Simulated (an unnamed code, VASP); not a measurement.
**BeTe: VASP beside the unnamed code**

Aim: how closely do two programs agree when they are given the same cell, functional and k mesh? The cell is taken from a series of runs on this material, whose earlier steps may have relaxed, scaled, displaced or heated it; both programs get it as it stands.

Program: the unnamed code. Level of theory: plane waves, with VASP 6.6.1 beside it; PBE. Results are calculated unless marked as measured.

### 1. The structure

The structure is cubic, space group F-43m (No. 216). Conventional cell: a = 5.663 Å, b = 5.663 Å, c = 5.663 Å, α = 90.00°, β = 90.00°, γ = 90.00°. Nearest to Be lie 4 Te at 2.45 Å. Te has 4 Be at 2.45 Å nearest. Farther neighbours and most contacts between anions are not listed.

Structure file:

```cif
data_structure
_symmetry_space_group_name_H-M 'P 1'
_symmetry_Int_Tables_number 1
_cell_length_a 4.0043
_cell_length_b 4.0043
_cell_length_c 4.0043
_cell_angle_alpha 60.000
_cell_angle_beta 60.000
_cell_angle_gamma 60.000
_cell_volume 45.40
loop_
_atom_site_label
_atom_site_type_symbol
_atom_site_fract_x
_atom_site_fract_y
_atom_site_fract_z
_atom_site_occupancy
Be1 Be 0.00000 0.00000 0.00000 1
Te2 Te 0.75000 0.75000 0.75000 1
```

### 2. VASP: dielectric response, PBE

The response to a field tests empty states and converges slowly with the mesh.

Lines of VASP's logs that name or quote its potential files are left out.

INCAR reads:

```
SYSTEM = BeTe
PREC = Accurate
ENCUT = 520
EDIFF = 1E-08
NELM = 120
ISMEAR = 0
SIGMA = 0.01
LREAL = .FALSE.
ALGO = Normal
GGA = PE
NBANDS = 10
LORBIT = 11
LWAVE = .FALSE.
LCHARG = .FALSE.
ISIF = 2
LEPSILON = .TRUE.
LASPH = .TRUE.
GGA_COMPAT = .FALSE.
```

POSCAR reads:

```
BeTe
1.0
    0.0000000000      2.8314587876      2.8314587876
    2.8314587876      0.0000000000      2.8314587876
    2.8314587876      2.8314587876      0.0000000000
Be Te
1 1
Direct
    0.0000000000      0.0000000000      0.0000000000
    0.7500000000      0.7500000000      0.7500000000
```

KPOINTS reads:

```
Automatic mesh
0
Gamma
6 6 6
0 0 0
```

PAW data sets: Be and Te (PBE family, release 64).

Started as:

```sh
$ mpirun -np 1 vasp_std
```

Numbers of over 12 decimals in the logs are rounded to 6 here.

The log of the run:

```text
[banner, memory and clock lines left out]
running    1 mpi-ranks, on    1 nodes
 distrk:  each k-point on    1 cores,    1 groups
 distr:  one band on    1 cores,    1 groups

 POSCAR found type information on POSCAR BeTe
 POSCAR found :  2 types and       2 ions
 LDA part: xc-table for (Slater+PW92), standard interpolation
 POSCAR, INCAR and KPOINTS ok, starting setup
 FFT: planning ... GRIDC
 FFT: planning ... GRID_SOFT
 FFT: planning ... GRID
 WAVECAR not read
 entering main loop
       N       E                     dE             d eps       ncg     rms          rms(c)
DAV:   1     0.186533810370E+02    0.18653E+02   -0.33910E+03   320   0.643E+02
DAV:   2    -0.679443335500E+01   -0.25448E+02   -0.24193E+02   442   0.910E+01
DAV:   3    -0.773111101828E+01   -0.93668E+00   -0.93561E+00   416   0.198E+01
DAV:   4    -0.773976468423E+01   -0.86537E-02   -0.86532E-02   410   0.222E+00
DAV:   5    -0.773989467972E+01   -0.13000E-03   -0.12999E-03   402   0.230E-01    0.401E+00
DAV:   6    -0.764625937524E+01    0.93635E-01   -0.11235E-01   378   0.145E+00    0.241E+00
DAV:   7    -0.761777882530E+01    0.28481E-01   -0.97697E-02   374   0.148E+00    0.455E-01
DAV:   8    -0.761850961778E+01   -0.73079E-03   -0.60033E-03   366   0.473E-01    0.745E-02
DAV:   9    -0.761876110503E+01   -0.25149E-03   -0.32777E-04   390   0.116E-01    0.268E-02
DAV:  10    -0.761881835682E+01   -0.57252E-04   -0.72979E-05   366   0.467E-02    0.150E-02
DAV:  11    -0.761882175949E+01   -0.34027E-05   -0.31173E-06   412   0.109E-02    0.934E-03
DAV:  12    -0.761882388529E+01   -0.21258E-05   -0.48392E-06   362   0.135E-02    0.564E-03
DAV:  13    -0.761882394237E+01   -0.57082E-07   -0.40826E-08   394   0.155E-03    0.131E-03
DAV:  14    -0.761882405105E+01   -0.10867E-06   -0.12747E-08   376   0.721E-04    0.339E-04
DAV:  15    -0.761882405628E+01   -0.52328E-08   -0.10140E-09   226   0.171E-04
   1 F= -.76188241E+01 E0= -.76188241E+01  d E =-.781441E-25
 Linear response reoptimize wavefunctions to high precision
DAV:   1    -0.761882404521E+01    0.11073E-07   -0.16929E-10   286   0.948E-05
DAV:   2    -0.761882404512E+01    0.87596E-10   -0.12649E-11   214   0.269E-05
 Linear response G [H, r] |phi>, progress :
  Direction:   1
       N       E                     dE             d eps       ncg     rms
RMM:   1    -0.508227753953E+02   -0.50823E+02    0.12562E+01   785   0.435E+01
RMM:   2    -0.409102689300E+02    0.99125E+01   -0.27389E+00   546   0.104E+01
RMM:   3    -0.409984457288E+02   -0.88177E-01   -0.19428E-02   544   0.180E+00
RMM:   4    -0.410047316718E+02   -0.62859E-02   -0.17606E-04   577   0.306E-01
RMM:   5    -0.410048661620E+02   -0.13449E-03    0.78011E-04   572   0.622E-02
RMM:   6    -0.410049346276E+02   -0.68466E-04    0.19252E-04   593   0.133E-02
RMM:   7    -0.410049516556E+02   -0.17028E-04    0.15774E-05   594   0.312E-03
RMM:   8    -0.410049542149E+02   -0.25592E-05   -0.65495E-05   588   0.103E-03
RMM:   9    -0.410049543654E+02   -0.15054E-06   -0.87198E-05   596   0.598E-04
RMM:  10    -0.410049560605E+02   -0.16951E-05   -0.53219E-05   504   0.512E-04
RMM:  11    -0.410049559851E+02    0.75415E-07   -0.45015E-05   442   0.503E-04
RMM:  12    -0.410049559656E+02    0.19473E-07   -0.18214E-05   388   0.504E-04
RMM:  13    -0.410049559542E+02    0.11451E-07   -0.14041E-05   376   0.506E-04
 Linear response G [H, r] |phi>, progress :
  Direction:   2
       N       E                     dE             d eps       ncg     rms
RMM:   1    -0.513444263219E+02   -0.51344E+02   -0.20937E+01   771   0.423E+01
RMM:   2    -0.421083782074E+02    0.92360E+01   -0.21819E+00   543   0.964E+00
RMM:   3    -0.422113953786E+02   -0.10302E+00   -0.55735E-03   549   0.172E+00
RMM:   4    -0.422179390077E+02   -0.65436E-02    0.86002E-06   569   0.285E-01
RMM:   5    -0.422180701823E+02   -0.13117E-03    0.79468E-04   571   0.598E-02
RMM:   6    -0.422181382326E+02   -0.68050E-04    0.20018E-04   595   0.122E-02
RMM:   7    -0.422181550858E+02   -0.16853E-04    0.35620E-05   595   0.296E-03
RMM:   8    -0.422181570080E+02   -0.19222E-05    0.99991E-06   603   0.100E-03
RMM:   9    -0.422181580302E+02   -0.10222E-05    0.63033E-05   604   0.630E-04
RMM:  10    -0.422181577192E+02    0.31105E-06   -0.21955E-05   533   0.556E-04
RMM:  11    -0.422181577325E+02   -0.13371E-07    0.90317E-06   441   0.550E-04
RMM:  12    -0.422181577638E+02   -0.31322E-07   -0.18348E-05   395   0.552E-04
RMM:  13    -0.422181577513E+02    0.12540E-07   -0.97165E-06   382   0.552E-04
 Linear response G [H, r] |phi>, progress :
  Direction:   3
       N       E                     dE             d eps       ncg     rms
RMM:   1    -0.309291040971E+02   -0.30929E+02    0.17377E+02   736   0.417E+01
RMM:   2    -0.273393546059E+02    0.35897E+01   -0.29268E+00   538   0.910E+00
RMM:   3    -0.273378047654E+02    0.15498E-02   -0.77206E-02   543   0.151E+00
RMM:   4    -0.273371948393E+02    0.60993E-03   -0.17740E-03   562   0.260E-01
RMM:   5    -0.273372100235E+02   -0.15184E-04   -0.82520E-05   572   0.525E-02
RMM:   6    -0.273372103722E+02   -0.34874E-06   -0.52216E-06   597   0.119E-02
RMM:   7    -0.273372103199E+02    0.52378E-07    0.47666E-07   587   0.281E-03
RMM:   8    -0.273372102874E+02    0.32432E-07    0.31786E-06   587   0.912E-04
[...]
RMM:   1    -0.111672043056E+01   -0.11167E+01   -0.41610E+00   722   0.336E+00
RMM:   2    -0.112859173577E+01   -0.11871E-01   -0.14534E-02   535   0.611E-01
RMM:   3    -0.112876226933E+01   -0.17053E-03   -0.25942E-04   539   0.889E-02
RMM:   4    -0.112876564173E+01   -0.33724E-05   -0.92386E-06   557   0.171E-02
RMM:   5    -0.112876579551E+01   -0.15377E-06   -0.46398E-07   552   0.348E-03
RMM:   6    -0.112876579720E+01   -0.16933E-08   -0.16880E-08   559   0.768E-04
 change of polarisation eV/A/(eV/A) component  1 :     2.258     1.166     0.282
 dielectric tensor                  component  1 :     9.998     4.647     1.126
 Linear response to external field (no local field effect), progress :
  Direction:   2
       N       E                     dE             d eps       ncg     rms          rms(c)
RMM:   1    -0.113988857062E+01   -0.11399E+01   -0.42133E+00   711   0.345E+00
RMM:   2    -0.115180479181E+01   -0.11916E-01   -0.15111E-02   537   0.635E-01
RMM:   3    -0.115196118833E+01   -0.15640E-03   -0.26154E-04   537   0.890E-02
RMM:   4    -0.115196440150E+01   -0.32132E-05   -0.94770E-06   557   0.179E-02
RMM:   5    -0.115196453436E+01   -0.13286E-06   -0.46020E-07   556   0.346E-03
RMM:   6    -0.115196453561E+01   -0.12451E-08   -0.15501E-08   561   0.809E-04
 change of polarisation eV/A/(eV/A) component  2 :     1.166     2.304    -0.323
 dielectric tensor                  component  2 :     4.647    10.183    -1.286
 Linear response to external field (no local field effect), progress :
  Direction:   3
       N       E                     dE             d eps       ncg     rms          rms(c)
RMM:   1    -0.505475701420E+00   -0.50548E+00   -0.17664E+00   703   0.242E+00
RMM:   2    -0.511445611688E+00   -0.59699E-02   -0.74042E-03   532   0.445E-01
RMM:   3    -0.511554412873E+00   -0.10880E-03   -0.14774E-04   535   0.704E-02
RMM:   4    -0.511556285457E+00   -0.18726E-05   -0.60393E-06   548   0.116E-02
RMM:   5    -0.511556314762E+00   -0.29305E-07   -0.36196E-07   556   0.273E-03
RMM:   6    -0.511556307178E+00    0.75839E-08   -0.29483E-08   551   0.519E-04
 change of polarisation eV/A/(eV/A) component  3 :     0.283    -0.323     1.023
 dielectric tensor                  component  3 :     1.127    -1.286     5.078
 Linear response to external field, progress :
  Direction:   1
       N       E                     dE             d eps       ncg     rms          rms(c)
RMM:   1    -0.920693705433E+00   -0.92069E+00   -0.33802E+00  2055   0.307E+00
RMM:   2    -0.930604668303E+00   -0.99110E-02   -0.12291E-02  1535   0.563E-01    0.209E+00
RMM:   3    -0.900204531372E+00    0.30400E-01   -0.27123E-02  1534   0.787E-01    0.117E+00
RMM:   4    -0.948561102507E+00   -0.48357E-01   -0.32647E-02  1542   0.911E-01    0.143E-01
RMM:   5    -0.966802917450E+00   -0.18242E-01   -0.99424E-04  1554   0.212E-01    0.508E-02
RMM:   6    -0.967189748678E+00   -0.38683E-03   -0.23373E-05  1633   0.320E-02    0.266E-02
RMM:   7    -0.968607912889E+00   -0.14182E-02   -0.14162E-05  1551   0.242E-02    0.390E-03
RMM:   8    -0.968567929072E+00    0.39984E-04   -0.31843E-07  1656   0.273E-03    0.162E-03
RMM:   9    -0.968585942157E+00   -0.18013E-04   -0.29488E-08  1614   0.184E-03    0.415E-04
RMM:  10    -0.968584396348E+00    0.15458E-05    0.98214E-09  1658   0.717E-04    0.207E-04
RMM:  11    -0.968583501901E+00    0.89445E-06   -0.85352E-08  1489   0.102E-04    0.160E-04
RMM:  12    -0.968583392971E+00    0.10893E-06   -0.17755E-07  1321   0.755E-05    0.534E-06
 change of polarisation eV/A/(eV/A) component  1 :     1.747     0.574     0.241
 dielectric tensor                  component  1 :     7.962     2.286     0.961
 Linear response to external field, progress :
  Direction:   2
       N       E                     dE             d eps       ncg     rms          rms(c)
RMM:   1    -0.920690262566E+00   -0.92069E+00   -0.33802E+00  2058   0.307E+00
RMM:   2    -0.930609266298E+00   -0.99190E-02   -0.12141E-02  1534   0.563E-01    0.209E+00
RMM:   3    -0.900206711176E+00    0.30403E-01   -0.27013E-02  1534   0.787E-01    0.117E+00
RMM:   4    -0.948563017417E+00   -0.48356E-01   -0.32514E-02  1542   0.910E-01    0.143E-01
RMM:   5    -0.966801377933E+00   -0.18238E-01   -0.99488E-04  1553   0.212E-01    0.508E-02
RMM:   6    -0.967190622878E+00   -0.38924E-03   -0.23173E-05  1631   0.321E-02    0.265E-02
RMM:   7    -0.968608549873E+00   -0.14179E-02   -0.14026E-05  1551   0.242E-02    0.388E-03
RMM:   8    -0.968568901700E+00    0.39648E-04   -0.25575E-07  1657   0.273E-03    0.162E-03
RMM:   9    -0.968587012045E+00   -0.18110E-04    0.78694E-08  1610   0.184E-03    0.413E-04
RMM:  10    -0.968585499236E+00    0.15128E-05    0.29684E-07  1659   0.716E-04    0.207E-04
RMM:  11    -0.968584587702E+00    0.91153E-06    0.57152E-07  1480   0.103E-04    0.160E-04
RMM:  12    -0.968584471720E+00    0.11598E-06    0.45045E-08  1336   0.762E-05    0.527E-06
 change of polarisation eV/A/(eV/A) component  2 :     0.573     1.747     0.210
 dielectric tensor                  component  2 :     2.283     7.962     0.836
 Linear response to external field, progress :
  Direction:   3
       N       E                     dE             d eps       ncg     rms          rms(c)
RMM:   1    -0.920567894819E+00   -0.92057E+00   -0.33790E+00  2050   0.307E+00
RMM:   2    -0.930605925132E+00   -0.10038E-01   -0.12197E-02  1531   0.563E-01    0.209E+00
RMM:   3    -0.900205217696E+00    0.30401E-01   -0.27064E-02  1536   0.787E-01    0.117E+00
RMM:   4    -0.948562604989E+00   -0.48357E-01   -0.32573E-02  1542   0.910E-01    0.143E-01
RMM:   5    -0.966802290435E+00   -0.18240E-01   -0.99522E-04  1552   0.212E-01    0.509E-02
RMM:   6    -0.967189779686E+00   -0.38749E-03   -0.23445E-05  1631   0.321E-02    0.266E-02
RMM:   7    -0.968608959593E+00   -0.14192E-02   -0.14129E-05  1553   0.242E-02    0.390E-03
RMM:   8    -0.968568989822E+00    0.39970E-04   -0.31003E-07  1661   0.274E-03    0.162E-03
RMM:   9    -0.968586963660E+00   -0.17974E-04   -0.54440E-08  1612   0.184E-03    0.414E-04
RMM:  10    -0.968585427879E+00    0.15358E-05   -0.79749E-08  1653   0.717E-04    0.207E-04
RMM:  11    -0.968584545749E+00    0.88213E-06   -0.35701E-07  1483   0.103E-04    0.161E-04
RMM:  12    -0.968584425353E+00    0.12040E-06   -0.15142E-07  1330   0.765E-05    0.522E-06
 change of polarisation eV/A/(eV/A) component  3 :     0.423     0.392     1.747
 dielectric tensor                  component  3 :     1.685     1.563     7.962
 Born effective charges drift removed
```

Parts of OUTCAR (step 2):

```text
ion  position               nearest neighbor table
   1  0.000  0.000  0.000-   2 2.45   2 2.45   2 2.45   2 2.45
   2  0.750  0.750  0.750-   1 2.45   1 2.45   1 2.45   1 2.45

  LATTYP: Found a face centered cubic cell.
 ALAT       =     5.6629175752

 Subroutine GETGRP returns: Found 24 space group operations
 (whereof 24 operations were pure point group operations)

The static configuration has the point symmetry T_d .

 Found     16 irreducible k-points:

   k-points           NKPTS =     16   k-points in BZ     NKDIM =     16   number of bands    NBANDS=     10

   dimension x,y,z NGX =    30 NGY =   30 NGZ =   30
   dimension x,y,z NGXF=    60 NGYF=   60 NGZF=   60

   ENCUT  =  520.0 eV  38.22 Ry    6.18 a.u.   7.45  7.45  7.45*2*pi/ulx,y,z

   NELECT =       8.0000    total number of electrons

 k-points in reciprocal lattice and weights: Automatic mesh
   0.00000000  0.00000000  0.00000000       0.005
   0.16666667  0.00000000  0.00000000       0.037
   0.33333333  0.00000000  0.00000000       0.037
   0.50000000  0.00000000  0.00000000       0.019
   0.16666667  0.16666667  0.00000000       0.028
   0.33333333  0.16666667  0.00000000       0.111
   0.50000000  0.16666667  0.00000000       0.111
  -0.33333333  0.16666667  0.00000000       0.111
  -0.16666667  0.16666667  0.00000000       0.056
[...]
-0.33333333  0.33333333  0.16666667       0.111
  -0.33333333  0.50000000  0.16666667       0.056

 average (electrostatic) potential at core
       1 -34.9901       2 -88.9225

  Total        0.0574405      0.0574405      0.0574405      0.0000000      0.0000000      0.0000000
  in kB        2.0270675      2.0270675      2.0270675      0.0000000      0.0000000      0.0000000
  external PRESSURE =       2.0270675 kB  Pullay stress =       0.0000000 kB

  energy-cutoff  :      520.00
  volume of cell :       45.40
      direct lattice vectors                 reciprocal lattice vectors
     0.000000000  2.831458788  2.831458788    -0.176587419  0.176587419  0.176587419
     2.831458788  0.000000000  2.831458788     0.176587419 -0.176587419  0.176587419
     2.831458788  2.831458788  0.000000000     0.176587419  0.176587419 -0.176587419

 POSITION                                       TOTAL-FORCE (eV/Angst)
 -----------------------------------------------------------------------------------
      0.00000      0.00000      0.00000        -0.000000     -0.000000     -0.000000
      4.24719      4.24719      4.24719         0.000000      0.000000      0.000000
 -----------------------------------------------------------------------------------
    total drift:                               -0.000000     -0.000000     -0.000000

 MACROSCOPIC STATIC DIELECTRIC TENSOR (including local field effects in DFT)
 ------------------------------------------------------
           7.961562     0.000000    -0.000000
          -0.000000     7.961562     0.000000
           0.000000     0.000000     7.961562
 ------------------------------------------------------

 PIEZOELECTRIC TENSOR (including local field effects)  for field in x, y, z        (C/m^2)
          XX          YY          ZZ          XY          YZ          ZX
  --------------------------------------------------------------------------------
  x     0.00000     0.00000    -0.00000     0.00000     0.50285     0.00000
  y    -0.00000     0.00000    -0.00000     0.00000     0.00000     0.50285
  z    -0.00000    -0.00000     0.00000     0.50285     0.00000     0.00000

 BORN EFFECTIVE CHARGES (including local field effects) (in |e|, cummulative output)
 ---------------------------------------------------------------------------------
 ion    1
    1     1.42188     0.00000     0.00000
    2     0.00000     1.42188     0.00000
    3    -0.00000    -0.00000     1.42188
 ion    2
    1    -1.42188     0.00000    -0.00000
    2     0.00000    -1.42188    -0.00000
    3     0.00000     0.00000    -1.42188
```

### Rerun: too coarse a k mesh for the dielectric tensor

The dielectric tensor of VASP's dielectric run in step 2 comes from a 6×6×6 mesh. It converges far more slowly with the k mesh than the energy does, because the transitions with the least energy weigh most and often lie in a small part of the zone. VASP doesn't warn of that, so only denser meshes can show it.

The rerun has a denser mesh. Changes to INCAR:

```diff
+KPAR = 8
```

KPOINTS:

```
Automatic mesh
0
Gamma
12 12 12
0 0 0
```

KPAR shares the k points among the ranks. The runs side by side:

| run | k mesh | ε∞ xx | Born charge xx of the first Be (e) | Born charge xx of the first Te (e) |
| --- | --- | --- | --- | --- |
| first run | 6×6×6 | 7.962 | 1.422 | -1.422 |
| the same again | 6×6×6 | 7.962 | 1.422 | -1.422 |
| test | 9×9×9 | 7.482 | 1.356 | -1.356 |
| rerun | 12×12×12 | 7.430 | 1.350 | -1.350 |

The last step of the series changes these results by at most 0.053 in ε∞ and 0.006 e, which is about how well the rerun is converged in this setting. The first run was on 1 MPI rank of Intel Xeon Platinum 8375C at 2.90GHz (Ice Lake), shared host. The new runs used another build of VASP 6.6.1, on 8 MPI ranks of AMD EPYC (Zen 3) in a virtual machine, shared host.

ε∞ xx goes from 7.962 to 7.430 (-6.7 %), the Born charge xx of the first Be goes from 1.422 to 1.350 e (-5.0 %) and the Born charge xx of the first Te goes from -1.422 to -1.350 e (-5.0 %). The new values replace the first ones. The other numbers above are still those of the first settings.

[end of part 1 of 2]

[Lines on the potential files, build, host, timing and source positions are cut from VASP's logs without a mark.]

[Logs are printed without paths, hosts, clocks, repeated set-up lines and the standing remarks that a program may print on its own settings, such as how far it seeks lower states.]

[Hosts, paths, dates, database ids (printed as entryN), source tags and the programs' standing remarks are cut or masked in the printed files.]

[VASP runs that did not converge can be left out without a line of their own.]
